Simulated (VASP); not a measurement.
# Si (Fd-3m) in VASP: a series of runs, part 2 of 2

VASP 6.6.1.

## (4) Dielectric tensor, r2SCAN

This run uses another cell than the first one, of 20.17 Å³/atom, 1.006 times its volume.

INCAR

```
ALGO = Normal
EDIFF = 1E-8
ENCUT = 520
ISIF = 2
ISMEAR = 0
LASPH = True
LCALCEPS = True
LCHARG = False
LMIXTAU = True
LREAL = False
LWAVE = False
METAGGA = R2SCAN
NELM = 100
PREC = Accurate
SIGMA = 0.01
```

KPOINTS

```
k-points
0
Gamma
  6 6 6
```

POSCAR

```
Si
1.0
    0.0000000000      2.7221188957      2.7221188957
    2.7221188957      0.0000000000      2.7221188957
    2.7221188957      2.7221188957      0.0000000000
Si
2
Direct
    0.0000000000      0.0000000000      0.0000000000
    0.2500000000      0.2500000000      0.2500000000
```

Potentials or basis: VASP PAW PBE potentials, release 64 (Si).

On the command line:

```bash
cat potpaw_PBE.64/Si/POTCAR > POTCAR
mpirun -np 1 vasp_std > vasp.out
```

OUTCAR:

```text
EDIFF = 1E-8
   ENCUT = 520
   ISIF = 2
   ISMEAR = 0
   LASPH = True
   LREAL = False
   METAGGA = R2SCAN
   NELM = 100
   PREC = Accurate

 ion  position               nearest neighbor table
   1  0.000  0.000  0.000-   2 2.36   2 2.36   2 2.36   2 2.36
   2  0.250  0.250  0.250-   1 2.36   1 2.36   1 2.36   1 2.36

  LATTYP: Found a face centered cubic cell.
 ALAT       =     5.4442377914

  Lattice vectors:

 A1 = (   0.0000000000,   2.7221188957,   2.7221188957)
 A2 = (   2.7221188957,   0.0000000000,   2.7221188957)
 A3 = (   2.7221188957,   2.7221188957,   0.0000000000)

Analysis of symmetry for initial positions (statically):
=====================================================================
 Subroutine PRICEL returns:
 Original cell was already a primitive cell.

 Routine SETGRP: Setting up the symmetry group for a
 face centered cubic supercell.

 Subroutine GETGRP returns: Found 48 space group operations
 (whereof 24 operations were pure point group operations)
 out of a pool of 48 trial point group operations.

The static configuration has the point symmetry T_d .
 The point group associated with its full space group is O_h .

Analysis of symmetry for dynamics (positions and initial velocities):
=====================================================================
 Subroutine PRICEL returns:
 Original cell was already a primitive cell.

 Routine SETGRP: Setting up the symmetry group for a
 face centered cubic supercell.

 Subroutine GETGRP returns: Found 48 space group operations
 (whereof 24 operations were pure point group operations)
 out of a pool of 48 trial point group operations.

The dynamic configuration has the point symmetry T_d .
 The point group associated with its full space group is O_h .

 Subroutine INISYM returns: Found 48 space group operations
 (whereof 24 operations are pure point group operations),
 and found     1 'primitive' translations

----------------------------------------------------------------------------------------

                                     Primitive cell

  volume of cell :      40.3414

  direct lattice vectors                    reciprocal lattice vectors
     0.000000000  2.722118896  2.722118896    -0.183680441  0.183680441  0.183680441
     2.722118896  0.000000000  2.722118896     0.183680441 -0.183680441  0.183680441
     2.722118896  2.722118896  0.000000000     0.183680441  0.183680441 -0.183680441

  length of vectors
     3.849657461  3.849657461  3.849657461     0.318143857  0.318143857  0.318143857

  position of ions in fractional coordinates (direct lattice)
     0.000000000  0.000000000  0.000000000
     0.250000000  0.250000000  0.250000000

  ion indices of the primitive-cell ions
   primitive index   ion index
                 1           1
                 2           2

----------------------------------------------------------------------------------------

 KPOINTS: k-points

Automatic generation of k-mesh.
 Grid dimensions read from file:
[... 72 lines left out ...]
   EFERMI_NEDOS =   21; number of points for ismear=-14 and -15
   IALGO  =     38    algorithm
   IMIX   =      4    mixing-type and parameters
     AMIX     =   0.40;   BMIX     =  1.00
     AMIX_MAG =   1.60;   BMIX_MAG =  1.00
  volume/ion in A,a.u.               =      20.17       136.12
  Fermi-wavevector in a.u.,A,eV,Ry     =   0.954672  1.804069 12.400344  0.911400
  Thomas-Fermi vector in A             =   2.083440
   LORBIT       =      0    0 simple, 1 ext, 2 COOP (PROOUT), +10 PAW based schemes
   METAGGA = R2SCAN    functional components
   LHFCALC =     F    Hartree Fock is set to
   AEXX    =    0.0000 exact exchange contribution
   IVDW    =     0    specifies the selected vdW correction
   LEPSILON=     F    determine dielectric tensor
   LRPA    =     F    only Hartree local field effects (RPA)
   LRPA       =     F
 non-spin polarized calculation
 Gauss-broadening in eV      SIGMA  =   0.01
  energy-cutoff  :      520.00
  volume of cell :       40.34
 maximum number of plane-waves:      1106
 NGX is ok and might be reduce to    30
   NGX = 15   NGY = 15   NGZ = 15

 Total electronic dipole moment: p[elc]=(     0.00000    -0.00000    -0.00000 ) |e| Angst

 number of electron       8.0000001 magnetization

 Free energy of the ion-electron system (eV)
  ---------------------------------------------------
  ext. energy  EPLUGINS =         0.00000000
  ---------------------------------------------------
  free energy    TOTEN  =       -17.52908093 eV

  energy without entropy =      -17.52908093  energy(sigma->0) =      -17.52908093

 E-fermi :   5.7490     XC(G=0):  -9.8217

 val. band max:        5.6684744928   @ k =   0.0000   0.0000   0.0000
 cond. band min:   10000.0000000000   @ k =   0.0000   0.0000   0.0000
 fundamental gap:   9994.3315255072
 Fermi energy:         5.7490327086

 k-point     1 :       0.0000    0.0000    0.0000
  band No.  band energies     occupation
      1      -6.8051      2.00000
      2       5.6684      2.00000
      3       5.6684      2.00000
      4       5.6685      2.00000
      5   10000.0000      0.00000
      6   10000.0000      0.00000
      7   10000.0000      0.00000
      8   10000.0000      0.00000
[... 243 lines left out ...]
 k-point    24 :       0.0000    0.3333    0.1667
  band No.  band energies     occupation
      1      -5.4459      2.00000
      2       1.0806      2.00000
      3       3.6126      2.00000
      4       3.8374      2.00000
      5   10000.0000      0.00000
      6   10000.0000      0.00000
      7   10000.0000      0.00000
      8   10000.0000      0.00000

 [... further k-points ...]

------------------------ aborting loop because EDIFF is reached ----------------------------------------

            Ionic dipole moment: p[ion]=(     5.44424     5.44424     5.44424 ) |e| Angst

 Total electronic dipole moment: p[elc]=(     0.00007     0.00007     0.02278 ) |e| Angst

 MACROSCOPIC STATIC DIELECTRIC TENSOR (including local field effects)
 ------------------------------------------------------
          11.220223    -0.000000     0.000000
           0.000000    11.220223    -0.000000
          -0.000000     0.000000    11.220223
 ------------------------------------------------------

 PIEZOELECTRIC TENSOR (including local field effects) (e Angst)
          XX          YY          ZZ          XY          YZ          ZX
  --------------------------------------------------------------------------------
  x     0.00000     0.00000     0.00000     0.00000     0.00000     0.00000
  y    -0.00000     0.00000    -0.00000     0.00000    -0.00000    -0.00000
  z    -0.00000    -0.00000     0.00000     0.00000    -0.00000    -0.00000

 PIEZOELECTRIC TENSOR (including local field effects) (C/m^2)
          XX          YY          ZZ          XY          YZ          ZX
  --------------------------------------------------------------------------------
  x     0.00000     0.00000     0.00000     0.00000     0.00000     0.00000
  y    -0.00000     0.00000    -0.00000     0.00000    -0.00000    -0.00000
  z    -0.00000    -0.00000     0.00000     0.00000    -0.00000    -0.00000

 BORN EFFECTIVE CHARGES (including local field effects) (in |e|, cummulative output)
 ---------------------------------------------------------------------------------
 ion    1
    1     0.00000     0.00000    -0.00000
    2     0.00000     0.00000     0.00000
    3    -0.00000    -0.00000     0.00000
 ion    2
    1    -0.00000     0.00000     0.00000
    2     0.00000    -0.00000     0.00000
    3    -0.00000     0.00000    -0.00000

  FORCE on cell =-STRESS in cart. coord.  units (eV):
  Direction    XX          YY          ZZ          XY          YZ          ZX
  --------------------------------------------------------------------------------------
  -------------------------------------------------------------------------------------
  Total       -0.0432665     -0.0432665     -0.0432665     -0.0000000      0.0000000      0.0000000
  in kB       -1.7183460     -1.7183460     -1.7183460     -0.0000000      0.0000000      0.0000000
  external PRESSURE =      -1.7183460 kB  Pullay stress =       0.0000000 kB

 VOLUME and BASIS-vectors are now :
 -----------------------------------------------------------------------------
  energy-cutoff  :      520.00
  volume of cell :       40.34
      direct lattice vectors                 reciprocal lattice vectors
     0.000000000  2.722118896  2.722118896    -0.183680441  0.183680441  0.183680441
     2.722118896  0.000000000  2.722118896     0.183680441 -0.183680441  0.183680441
     2.722118896  2.722118896  0.000000000     0.183680441  0.183680441 -0.183680441

 POSITION                                       TOTAL-FORCE (eV/Angst)
 -----------------------------------------------------------------------------------
      0.00000      0.00000      0.00000         0.000000      0.000000     -0.000000
      1.36106      1.36106      1.36106        -0.000000     -0.000000      0.000000
 -----------------------------------------------------------------------------------
    total drift:                               -0.000000     -0.000000     -0.000000

  FREE ENERGIE OF THE ION-ELECTRON SYSTEM (eV)
  ---------------------------------------------------
  free  energy   TOTEN  =       -17.5290809276 eV

  energy  without entropy=      -17.5290809276  energy(sigma->0) =      -17.52908093
```

OSZICAR:

```text
N       E                     dE             d eps       ncg     rms          rms(c)
DAV:   1    -0.503010912074E+00   -0.50301E+00   -0.34039E+03   256   0.788E+02
DAV:   2    -0.184497115736E+02   -0.17947E+02   -0.17119E+02   368   0.855E+01
[... 13 lines left out ...]
DMP:  10    -0.175290807584E+02   -0.17477E-06   -0.11200E-06   544   0.173E-06   0.206E-06
DMP:  11    -0.175290808308E+02   -0.72404E-07   -0.59981E-07   544   0.108E-06   0.816E-07
DMP:  12    -0.175290808731E+02   -0.42296E-07   -0.39127E-07   544   0.659E-07   0.614E-07
DMP:  13    -0.175290809017E+02   -0.28621E-07   -0.23146E-07   544   0.341E-07   0.457E-07
DMP:  14    -0.175290809185E+02   -0.16752E-07   -0.12465E-07   544   0.174E-07   0.265E-07
DMP:  15    -0.175290809276E+02   -0.90919E-08   -0.69069E-08   544   0.962E-08   0.147E-07
   1 F= -.17529081E+02 E0= -.17529081E+02  d E =-.461359E-32
```

It took 16 min on 1 thread of Intel Xeon 6975P-C, shared host; peak memory 0.25 GiB.

Results:

```yaml
Band_gap_on_the_k_mesh: 0.93 eV, indirect (least direct gap 2.75 eV)
Electronic_dielectric_tensor_diagonal: 11.22
Born_charges_mean_of_the_diagonal: Si +0.00 e
```

Electronic dielectric tensor:
```
11.22  0.00  0.00
 0.00 11.22  0.00
 0.00  0.00 11.22
```

Born effective charge tensors (e):
atom 1, Si
```
0.00 0.00 0.00
0.00 0.00 0.00
0.00 0.00 0.00
```
atom 2, Si
```
0.00 0.00 0.00
0.00 0.00 0.00
0.00 0.00 0.00
```

Dipole moments of the cell (e·Å, modulo the quantum; the electronic one includes what the last applied field induces): ionic 5.444, 5.444, 5.444; electronic 0.000, 0.000, 0.023

Caveat: the PAW data sets were made with another functional, which shifts forces and pressure a little. A k mesh can miss the band edges.

## (5) Overview

```csv
task,level,cell,gap on the mesh (eV)
vibrations by perturbation theory,PBEsol,"a = 3.842 Å, angles 60.0°, 2 atoms",-
dielectric tensor,PBE,"a = 3.850 Å, angles 60.0°, 2 atoms",0.72
dielectric tensor,r2SCAN,"a = 3.850 Å, angles 60.0°, 2 atoms",0.93
```

Alike in all rows: potentials or basis VASP PAW PBE potentials, release 64 (Si); no spin polarisation; k mesh 6 × 6 × 6; cutoff (eV) 520; smearing gaussian 0.01 eV.

Caveats: the PAW data sets were made with another functional, which shifts forces and pressure a little (some runs).

Absolute energies hang on the potentials; compare differences alone.

Where the log of VASP gives a gap of about 10000 eV, its empty bands hold a placeholder energy. The results here don't use that gap.

Refining the calculation:

The output of one of the VASP runs behind these results (Si, r2SCAN, 6×6×6 mesh) holds a warning:

```
One or more components of EFIELD_PEAD are too large for comfort. In
all probability, you are too near to the onset of Zener tunneling.
Possible SOLUTIONS:
) Choose a smaller electric field.
) Use a less dense grid of k-points.
```

The finite field is too strong for this gap and k mesh. Near the onset of Zener tunnelling the polarised state is no longer stable, and the response needn't be linear. A weaker field also needs a tight EDIFF, as the signal shrinks with it.

The run was repeated with this line in the INCAR, all else as before:

```
EFIELD_PEAD = 0.002 0.002 0.002
```

The warning no longer appears.

|  | first run | second run |
| --- | --- | --- |
| electronic dielectric constant, mean of the diagonal | 11.22 | 11.28 |

Here the values hardly move, which could only be known by checking.

Both runs used VASP 6.6.1, the later one in a build with local bug fixes. The second took 6.5 min on one core of an Intel Xeon Platinum 8375C, on a shared host.
